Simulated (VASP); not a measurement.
# Be3CdO4 (P-4m2) in VASP: notebook

One composition, Be3CdO4, is run at these levels: PBE; tasks: single point, relaxation of cell and atoms.

Everything below comes from runs of VASP 6.6.1. Logs are shortened: lines on timing, memory, paths and dates and some standing lists are left out, and cuts for length are marked.

## Step 1: Starting point

Symmetry: P-4m2, No. 115, tetragonal system. The conventional cell has a = 2.861 Å, b = 2.861 Å, c = 8.720 Å, α = 90.00°, β = 90.00°, γ = 90.00°. Around Be (site symmetry 2mm) lie 4 O at 1.68 to 1.70 Å. Be (site symmetry -4m2) is surrounded by 4 O at 1.69 Å. Cd (site symmetry -4m2) is surrounded by 4 O at 2.19 Å. O (site symmetry 2mm) has 4 Be at 1.69 to 1.70 Å as nearest neighbours. Around O (site symmetry 2mm) lie 2 Be at 1.68 Å.

The cell was built by a generator and needn't be a form met in nature.

## Step 2: Single point, PBE

File INCAR:

```
PREC     = Normal         # precision mode
ENCUT    = 520            # plane-wave cutoff, eV
EDIFF    = 1E-5           # SCF threshold, eV
ISMEAR   = 0              # smearing method
SIGMA    = 0.05           # smearing width, eV
LREAL    = Auto         
LASPH    = True           # aspherical terms in the spheres
NELM     = 80             # most SCF steps
ALGO     = Fast           # electronic algorithm
ISIF     = 2              # what is computed and relaxed
LWAVE    = False          # write WAVECAR
LCHARG   = False          # write CHGCAR
GGA      = PE             # functional
NBANDS   = 31             # bands
```

File KPOINTS:

```
regular mesh
0
Gamma
  6 6 2
```

File POSCAR:

```
Be3CdO4
1.0
    2.8606800000      0.0000000000      0.0000000000
    0.0000000000      2.8606800000      0.0000000000
    0.0000000000      0.0000000000      8.7196100000
Be Cd O
3 1 4
Direct
    0.5000000000      0.5000000000      0.7085500000
    0.0000000000      0.0000000000      0.5000000000
    0.5000000000      0.5000000000      0.2914500000
    0.0000000000      0.0000000000      0.0000000000
    0.0000000000      0.5000000000      0.6038520000
    0.5000000000      0.0000000000      0.8096300000
    0.5000000000      0.0000000000      0.3961480000
    0.0000000000      0.5000000000      0.1903700000
```

Potentials or basis: VASP PAW PBE potentials, release 64 (Be, Cd, O).

Launch:

```
> cat potpaw_PBE.64/Be/POTCAR potpaw_PBE.64/Cd/POTCAR potpaw_PBE.64/O/POTCAR > POTCAR
> mpirun -np 1 vasp_std > vasp.out
```

OUTCAR:

```text
PREC = Normal
   ENCUT = 520
   EDIFF = 1E-5
   ISMEAR = 0
   LREAL = Auto
   LASPH = True
   NELM = 80
   ISIF = 2
   GGA = PE

 ion  position               nearest neighbor table
   1  0.500  0.500  0.709-   6 1.68   6 1.68   5 1.70   5 1.70
   2  0.000  0.000  0.500-   5 1.69   7 1.69   5 1.69   7 1.69
   3  0.500  0.500  0.291-   8 1.68   8 1.68   7 1.70   7 1.70
   4  0.000  0.000  0.000-   6 2.19   8 2.19   8 2.19   6 2.19
   5  0.000  0.500  0.604-   2 1.69   2 1.69   1 1.70   1 1.70
   6  0.500  0.000  0.810-   1 1.68   1 1.68   4 2.19   4 2.19
   7  0.500  0.000  0.396-   2 1.69   2 1.69   3 1.70   3 1.70
   8  0.000  0.500  0.190-   3 1.68   3 1.68   4 2.19   4 2.19

  LATTYP: Found a simple tetragonal cell.
 ALAT       =     2.8606800000
 C/A-ratio  =     3.0480899646

  Lattice vectors:

 A1 = (   2.8606800000,   0.0000000000,   0.0000000000)
 A2 = (   0.0000000000,   2.8606800000,   0.0000000000)
 A3 = (   0.0000000000,   0.0000000000,   8.7196100000)

Analysis of symmetry for initial positions (statically):
=====================================================================
 Subroutine PRICEL returns:
 Original cell was already a primitive cell.

 Routine SETGRP: Setting up the symmetry group for a
 simple tetragonal supercell.

 Subroutine GETGRP returns: Found  8 space group operations
 (whereof  8 operations were pure point group operations)
 out of a pool of 16 trial point group operations.

The static configuration has the point symmetry D_2d.

Analysis of symmetry for dynamics (positions and initial velocities):
=====================================================================
 Subroutine PRICEL returns:
 Original cell was already a primitive cell.

 Routine SETGRP: Setting up the symmetry group for a
 simple tetragonal supercell.

 Subroutine GETGRP returns: Found  8 space group operations
 (whereof  8 operations were pure point group operations)
 out of a pool of 16 trial point group operations.

The dynamic configuration has the point symmetry D_2d.

 Subroutine INISYM returns: Found  8 space group operations
 (whereof  8 operations are pure point group operations),
 and found     1 'primitive' translations

----------------------------------------------------------------------------------------

                                     Primitive cell

  volume of cell :      71.3568

  direct lattice vectors                    reciprocal lattice vectors
     2.860680000  0.000000000  0.000000000     0.349567236  0.000000000  0.000000000
     0.000000000  2.860680000  0.000000000     0.000000000  0.349567236  0.000000000
     0.000000000  0.000000000  8.719610000     0.000000000  0.000000000  0.114684028

  length of vectors
     2.860680000  2.860680000  8.719610000     0.349567236  0.349567236  0.114684028

  position of ions in fractional coordinates (direct lattice)
     0.500000000  0.500000000  0.708550000
     0.000000000  0.000000000  0.500000000
     0.500000000  0.500000000  0.291450000
     0.000000000  0.000000000  0.000000000
     0.000000000  0.500000000  0.603852000
     0.500000000  0.000000000  0.809630000
     0.500000000  0.000000000  0.396148000
     0.000000000  0.500000000  0.190370000

  ion indices of the primitive-cell ions
   primitive index   ion index
                 1           1
                 2           2
                 3           3
                 4           4
                 5           5
                 6           6
                 7           7
                 8           8

----------------------------------------------------------------------------------------

 KPOINTS: regular mesh

Automatic generation of k-mesh.
 Grid dimensions read from file:
 generate k-points for:    6    6    2

 Generating k-lattice:

  Cartesian coordinates                     Fractional coordinates (reciprocal lattice)
     0.058261206  0.000000000  0.000000000     0.166666667  0.000000000  0.000000000
     0.000000000  0.058261206  0.000000000     0.000000000  0.166666667  0.000000000
[... 57 lines left out ...]
     31      17.5623      0.00000

 k-point     3 :       0.3333    0.0000    0.0000
  band No.  band energies     occupation
      1     -14.8088      2.00000
      2     -14.4305      2.00000
      3     -14.1100      2.00000
      4     -13.7581      2.00000
      5      -5.3889      2.00000
      6      -4.8055      2.00000
[... 23 lines left out ...]
     30      16.1382      0.00000
     31      17.0996      0.00000

 k-point     4 :       0.5000    0.0000    0.0000
  band No.  band energies     occupation
      1     -14.2084      2.00000
      2     -14.2020      2.00000
      3     -14.1397      2.00000
      4     -14.1273      2.00000
      5      -5.3306      2.00000
      6      -4.9216      2.00000
[... 23 lines left out ...]
     30      15.8523      0.00000
     31      17.0502      0.00000

 k-point     5 :       0.1667    0.1667    0.0000
  band No.  band energies     occupation
      1     -15.1369      2.00000
      2     -14.6261      2.00000
      3     -14.1746      2.00000
      4     -13.6078      2.00000
      5      -5.2921      2.00000
      6      -4.7394      2.00000
[... 23 lines left out ...]
     30      17.2531      0.00000
     31      17.5362      0.00000
[... 406 lines left out ...]
     30      15.6896      0.00000
     31      17.9329      0.00000

 k-point    18 :       0.3333    0.3333    0.5000
  band No.  band energies     occupation
      1     -14.2738      2.00000
      2     -14.0966      2.00000
      3     -13.8529      2.00000
      4     -13.7251      2.00000
      5      -5.1067      2.00000
      6      -4.7173      2.00000
[... 23 lines left out ...]
     30      16.4787      0.00000
     31      18.2922      0.00000

 k-point    19 :       0.5000    0.3333    0.5000
  band No.  band energies     occupation
      1     -13.9190      2.00000
      2     -13.9156      2.00000
      3     -13.8526      2.00000
      4     -13.8519      2.00000
      5      -5.3214      2.00000
      6      -4.6782      2.00000
[... 23 lines left out ...]
     30      17.0921      0.00000
     31      18.8757      0.00000

 k-point    20 :       0.5000    0.5000    0.5000
  band No.  band energies     occupation
      1     -13.8163      2.00000
      2     -13.8163      2.00000
      3     -13.7508      2.00000
      4     -13.7508      2.00000
      5      -5.5536      2.00000
      6      -4.6014      2.00000
[... 23 lines left out ...]
     30      17.8909      0.00000
     31      18.5024      0.00000

------------------------ aborting loop because EDIFF is reached ----------------------------------------

  FORCE on cell =-STRESS in cart. coord.  units (eV):
  Direction    XX          YY          ZZ          XY          YZ          ZX
  --------------------------------------------------------------------------------------
  -------------------------------------------------------------------------------------
  Total        0.0260359      0.0260359     -0.0075305      0.0000000      0.0000000      0.0000000
  in kB        0.5845848      0.5845848     -0.1690825      0.0000000      0.0000000      0.0000000
  external PRESSURE =       0.3333623 kB  Pullay stress =       0.0000000 kB

 VOLUME and BASIS-vectors are now :
 -----------------------------------------------------------------------------
  energy-cutoff  :      520.00
  volume of cell :       71.36
      direct lattice vectors                 reciprocal lattice vectors
     2.860680000  0.000000000  0.000000000     0.349567236  0.000000000  0.000000000
     0.000000000  2.860680000  0.000000000     0.000000000  0.349567236  0.000000000
     0.000000000  0.000000000  8.719610000     0.000000000  0.000000000  0.114684028

 POSITION                                       TOTAL-FORCE (eV/Angst)
 -----------------------------------------------------------------------------------
      1.43034      1.43034      6.17828        -0.000000      0.000000      0.003497
      0.00000      0.00000      4.35980        -0.000000      0.000000     -0.000000
      1.43034      1.43034      2.54133        -0.000000      0.000000     -0.003497
      0.00000      0.00000      0.00000        -0.000000      0.000000     -0.000000
      0.00000      1.43034      5.26535         0.000000      0.000000     -0.010824
      1.43034      0.00000      7.05966         0.000000     -0.000000     -0.005302
      1.43034      0.00000      3.45426        -0.000000      0.000000      0.010824
      0.00000      1.43034      1.65995        -0.000000      0.000000      0.005302
 -----------------------------------------------------------------------------------
    total drift:                                0.000000     -0.000000      0.000000

  FREE ENERGIE OF THE ION-ELECTRON SYSTEM (eV)
  ---------------------------------------------------
  free  energy   TOTEN  =       -49.1370406644 eV

  energy  without entropy=      -49.1370406644  energy(sigma->0) =      -49.13704066
```

Wall time 16 s (1 thread of Intel Xeon Platinum 8488C (Sapphire Rapids), shared host); peak memory 0.15 GiB.

Results:

| Quantity | Value |
| --- | --- |
| Free energy | -49.1370 eV |
| Pressure | 0.0 GPa |
| Largest force | 0.011 eV/Å |
| Band gap on the k mesh | 1.76 eV, direct |

Forces on the atoms (eV/Å):
```
Be   0.000  0.000  0.003
Be   0.000  0.000  0.000
Be   0.000  0.000 -0.003
Cd   0.000  0.000  0.000
O    0.000  0.000 -0.011
O    0.000  0.000 -0.005
O    0.000  0.000  0.011
O    0.000  0.000  0.005
```

Levels at points of the mesh, in eV from the valence-band top:
```
           k point  band 19  band 20  band 21  band 22  band 23  band 24
(0.00, 0.00, 0.00)    -0.88     0.00     0.00     1.76     6.30     7.17
(0.50, 0.00, 0.00)    -1.06    -1.02    -0.06     4.00     4.92    10.43
(0.50, 0.50, 0.00)    -2.23    -2.01    -1.96     5.47     5.47     8.86
(0.00, 0.00, 0.50)    -1.07    -0.07    -0.07     2.16     6.14     6.67
(0.50, 0.00, 0.50)    -1.49    -1.40    -0.06     4.02     4.94    10.41
(0.50, 0.50, 0.50)    -2.43    -2.33    -1.75     5.90     5.90     7.91
```

## Step 3: Single point, PBE

This run uses another cell than the first one: it holds 16 atoms, not 8.

INCAR, as its differences from that of step 2:

```diff
@@ -13,2 +13,2 @@
 GGA      = PE             # functional
-NBANDS   = 31             # bands
+NBANDS   = 56             # bands
```

File KPOINTS:

```
regular mesh
0
Gamma
  3 4 4
```

File POSCAR:

```
Be3CdO4
1.0
    5.9758400000      0.0000000000      0.0000000000
    0.0000000000      5.0943100000      0.0000000000
    0.0000000000      0.0000000000      4.7293400000
Be Cd O
6 2 8
Direct
    0.2562220000      0.1506500000      0.5041190000
    0.7437780000      0.1506500000      0.5041190000
    0.0000000000      0.7071580000      0.5021040000
    0.7562220000      0.8493500000      0.0041190000
    0.2437780000      0.8493500000      0.0041190000
    0.5000000000      0.2928420000      0.0021040000
    0.5000000000      0.6560770000      0.5001590000
    0.0000000000      0.3439230000      0.0001590000
    0.2069370000      0.8672540000      0.3502730000
    0.7930630000      0.8672540000      0.3502730000
    0.5000000000      0.2509210000      0.3533200000
    0.0000000000      0.3600860000      0.4605760000
    0.7069370000      0.1327460000      0.8502730000
    0.2930630000      0.1327460000      0.8502730000
    0.0000000000      0.7490790000      0.8533200000
    0.5000000000      0.6399140000      0.9605760000
```

Potentials or basis: VASP PAW PBE potentials, release 64 (Be, Cd, O).

Launch:

```
> cat potpaw_PBE.64/Be/POTCAR potpaw_PBE.64/Cd/POTCAR potpaw_PBE.64/O/POTCAR > POTCAR
> mpirun -np 1 vasp_std > vasp.out
```

Run time: 93 s. Hardware: 1 thread of Intel Xeon Platinum 8488C (Sapphire Rapids), shared host; peak memory 0.22 GiB.

It converged, with:

* Free energy: -98.6808 eV
* Pressure: 0.0 GPa
* Largest force: 0.012 eV/Å
* Band gap on the k mesh: 2.73 eV, indirect (least direct gap 2.98 eV)

Forces in eV/Å, atoms in the order of the input:
```
Be  -0.003 -0.004  0.000
Be   0.003 -0.004  0.000
Be   0.000  0.003 -0.002
Be  -0.003  0.004  0.000
Be   0.003  0.004  0.000
Be   0.000 -0.003 -0.002
Cd   0.000 -0.006 -0.004
Cd   0.000  0.006 -0.004
O    0.001 -0.001  0.003
O   -0.001 -0.001  0.003
O    0.000 -0.012 -0.002
O    0.000  0.000  0.002
O    0.001  0.001  0.003
O   -0.001  0.001  0.003
O    0.000  0.012 -0.002
O    0.000  0.000  0.002
```

Stress tensor (GPa, compression positive):
```
0.09 0.00 0.00
0.00 0.00 0.00
0.00 0.00 0.01
```

Levels at points of the mesh, in eV from the valence-band top:
```
           k point  band 38  band 39  band 40  band 41  band 42  band 43  band 44  band 45  band 46  band 47
(0.00, 0.00, 0.00)    -1.13    -0.82    -0.64    -0.29    -0.26     2.73     5.55     7.67     7.71     7.96
(0.00, 0.50, 0.00)    -1.20    -0.93    -0.79    -0.37    -0.27     4.38     4.89     7.49     7.65     8.13
(0.00, 0.00, 0.50)    -1.01    -0.49    -0.49    -0.37    -0.37     4.97     4.97     7.42     7.42     7.67
(0.00, 0.50, 0.50)    -1.49    -0.52    -0.52    -0.33    -0.33     5.46     5.46     7.08     7.08     7.35
```

Caveat: an odd mesh through Γ misses points on the zone boundary, where band edges often lie.

## Step 4: Relaxation of cell and atoms, PBE

This run uses another cell than the first one, of 8.99 Å³/atom, 1.007 times its volume.

INCAR, as its differences from that of step 3:

```diff
@@ -9,3 +9,3 @@
 ALGO     = Fast           # electronic algorithm
-ISIF     = 2              # what is computed and relaxed
+ISIF     = 3              # what is computed and relaxed
 LWAVE    = False          # write WAVECAR
@@ -13,2 +13,5 @@
 GGA      = PE             # functional
-NBANDS   = 56             # bands
+IBRION   = 2              # ionic algorithm
+NSW      = 110            # ionic steps
+EDIFFG   = -0.03          # ionic threshold
+ISYM     = 0
```

File KPOINTS:

```
regular mesh
0
Gamma
  6 6 2
```

File POSCAR:

```
Be3CdO4
1.0
    2.9044796600      0.0498425600      0.0046491700
    0.0498425600      2.8473416500     -0.0289396500
    0.0141710900     -0.0882106500      8.6962450300
Be Cd O
3 1 4
Direct
    0.5110880100      0.4997575400      0.7139648400
    0.9998060800      0.9938600800      0.5031406900
    0.5114916100      0.5029028000      0.2759534700
    0.9978273200      0.0051776900      0.9871007600
    0.9785341800      0.4801782700      0.6061467000
    0.5561779000      0.9968790900      0.7881348700
    0.4932074500      0.9283593000      0.3876337600
    0.9988766100      0.5212628000      0.1892533800
```

Launch:

```
> cat potpaw_PBE.64/Be/POTCAR potpaw_PBE.64/Cd/POTCAR potpaw_PBE.64/O/POTCAR > POTCAR
> mpirun -np 1 vasp_std > vasp.out
```

Wall time 2.9 min (1 thread of Intel Xeon Platinum 8488C (Sapphire Rapids), shared host); peak memory 0.17 GiB.

Results (log left out):

```yaml
Free_energy: -49.1377 eV
Relaxed_volume: 8.92 Å³/atom
Relaxed_cell: a = 2.861 Å, b = 2.862 Å, c = 8.714 Å, α = 89.86°, β = 90.16°, γ = 90.02°
Space_group_after_relaxing_to_0.05_Å: C2 (No. 5)
Energy_gained_by_relaxing: 119.4 meV/atom
Ionic_steps: 16
Pressure_after_relaxing: 0.0 GPa
Largest_force_after_relaxing: 0.014 eV/Å
Band_gap_on_the_k_mesh: 1.76 eV, direct
```

Forces on the atoms (eV/Å):
```
Be   0.003  0.003 -0.001
Be  -0.002 -0.003  0.000
Be   0.011  0.005 -0.005
Cd  -0.006 -0.004  0.000
O   -0.002  0.000 -0.011
O   -0.004  0.005  0.006
O   -0.002 -0.005  0.013
O    0.002 -0.001 -0.003
```

The path:
| step | energy change (eV) | largest force (eV/Å) | pressure (GPa) | volume (Å³) |
| --- | --- | --- | --- | --- |
| 1 | 0.0000 | 3.0603 | 2.40 | 71.89 |
| 2 | -0.7944 | 0.8779 | -3.32 | 73.28 |
| 3 | -0.7947 | 0.8755 | -3.32 | 73.25 |
| 4 | -0.9117 | 0.5088 | 0.23 | 71.42 |
| 5 | -0.9194 | 0.5127 | 1.70 | 70.83 |
| 6 | -0.9443 | 0.3132 | -0.11 | 71.38 |
| 7 | -0.9445 | 0.2512 | 0.04 | 71.33 |
| 8 | -0.9515 | 0.1205 | -0.28 | 71.45 |
| 9 | -0.9521 | 0.1401 | -0.40 | 71.50 |
| 10 | -0.9541 | 0.0771 | 0.15 | 71.29 |
| 11 | -0.9541 | 0.0702 | 0.11 | 71.31 |
| 12 | -0.9548 | 0.0367 | 0.07 | 71.33 |
| 13 | -0.9549 | 0.0480 | 0.06 | 71.34 |
| 14 | -0.9551 | 0.0319 | -0.06 | 71.39 |
| 15 | -0.9551 | 0.0305 | -0.09 | 71.38 |
| 16 | -0.9552 | 0.0143 | 0.03 | 71.35 |

Final structure:
```yaml
crystal:
  lattice:
    - [2.86145, -0.00006, -0.00401]
    - [-0.00086, 2.86152, 0.00355]
    - [-0.01286, 0.01028, 8.71363]
  atoms:
    - { symbol: Be, position: [0.50691, 0.48828, 0.70252] }
    - { symbol: Be, position: [0.00498, 0.99031, 0.49398] }
    - { symbol: Be, position: [0.50256, 0.49149, 0.28540] }
    - { symbol: Cd, position: [0.01259, 0.99693, 0.99383] }
    - { symbol: O, position: [0.00571, 0.48954, 0.59791] }
    - { symbol: O, position: [0.50848, 0.98766, 0.80344] }
    - { symbol: O, position: [0.50400, 0.99091, 0.39002] }
    - { symbol: O, position: [0.00177, 0.49325, 0.18422] }
```

Levels at points of the mesh, in eV from the valence-band top:
| k point | band 17 | band 18 | band 19 | band 20 | band 21 | band 22 | band 23 | band 24 | band 25 | band 26 |
| --- | --- | --- | --- | --- | --- | --- | --- | --- | --- | --- |
| (0.00, 0.00, 0.00) | -1.28 | -1.27 | -0.88 | 0.00 | 0.00 | 1.76 | 6.30 | 7.17 | 7.43 | 9.43 |
| (0.50, 0.00, 0.00) | -1.68 | -1.67 | -1.06 | -1.02 | -0.06 | 4.01 | 4.92 | 10.42 | 10.87 | 10.88 |
| (0.00, 0.50, 0.00) | -1.68 | -1.67 | -1.06 | -1.02 | -0.07 | 4.01 | 4.92 | 10.42 | 10.87 | 10.88 |
| (0.50, 0.50, 0.00) | -2.72 | -2.23 | -2.23 | -2.01 | -1.95 | 5.47 | 5.47 | 8.86 | 8.87 | 9.30 |
| (0.00, 0.00, 0.50) | -1.62 | -1.08 | -1.08 | -0.08 | -0.07 | 2.16 | 6.14 | 6.67 | 7.53 | 9.99 |
| (0.50, 0.00, 0.50) | -1.68 | -1.67 | -1.49 | -1.40 | -0.06 | 4.03 | 4.95 | 10.40 | 10.64 | 10.98 |
| (0.00, 0.50, 0.50) | -1.68 | -1.67 | -1.49 | -1.40 | -0.07 | 4.03 | 4.95 | 10.40 | 10.65 | 10.98 |
| (0.50, 0.50, 0.50) | -2.66 | -2.44 | -2.43 | -2.32 | -1.75 | 5.90 | 5.90 | 7.91 | 7.91 | 9.32 |

## Step 5: The runs side by side

```tsv
task	cell	k mesh	gap on the mesh (eV)	pressure (GPa)	largest force (eV/Å)
single point	P-4m2, 8.92 Å³/atom	6 × 6 × 2	1.76	0.0	0.01
single point	Pmn2_1, 9.0 Å³/atom	3 × 4 × 4	2.73	0.0	0.01
relaxation of cell and atoms	relaxed	6 × 6 × 2	1.76	0.0	0.01
```

Alike in all rows: level PBE; potentials or basis VASP PAW PBE potentials, release 64 (Be, Cd, O); no spin polarisation; cutoff (eV) 520; smearing gaussian 0.05 eV.

Caveats: an odd mesh through Γ misses points on the zone boundary, where band edges often lie (some runs).

Total energies depend on the potentials used, so only differences within one code and one set of settings carry meaning.

Follow-up:

The output of some of the VASP runs behind these results holds a warning:

```
You have a (more or less) 'small supercell' and for smaller cells
it is recommended to use the reciprocal-space projection scheme!
The real-space optimization is not efficient for small cells and it
is also less accurate ...
Therefore, set LREAL=.FALSE. in the INCAR file.
```

LREAL evaluates the projectors on a real-space grid. That approximation is meant to save time in large cells, and LREAL = .FALSE. avoids its error.

Each run in the table below was done again with the change shown and all else as before. The warning no longer appears. No other runs are compared here.

| run | change | quantity | first run | second run |
| --- | --- | --- | --- | --- |
| Be3CdO4, PBE, 6×6×2 mesh, fixed geometry | LREAL Auto → .FALSE. | largest force on an atom (eV/Å) | 0.011 | 0.005 |
| Be3CdO4, PBE, 6×6×2 mesh, relaxed cell | LREAL Auto → .FALSE. | energy per atom, σ → 0 (eV) | -6.1422 | -6.1420 |

The changes in the table are small in absolute terms, which could only be known by checking.

All runs used VASP 6.6.1, the later ones in a build with local bug fixes. The second runs took 16 s to 132 s each on one core of an Intel Xeon, on a shared host.
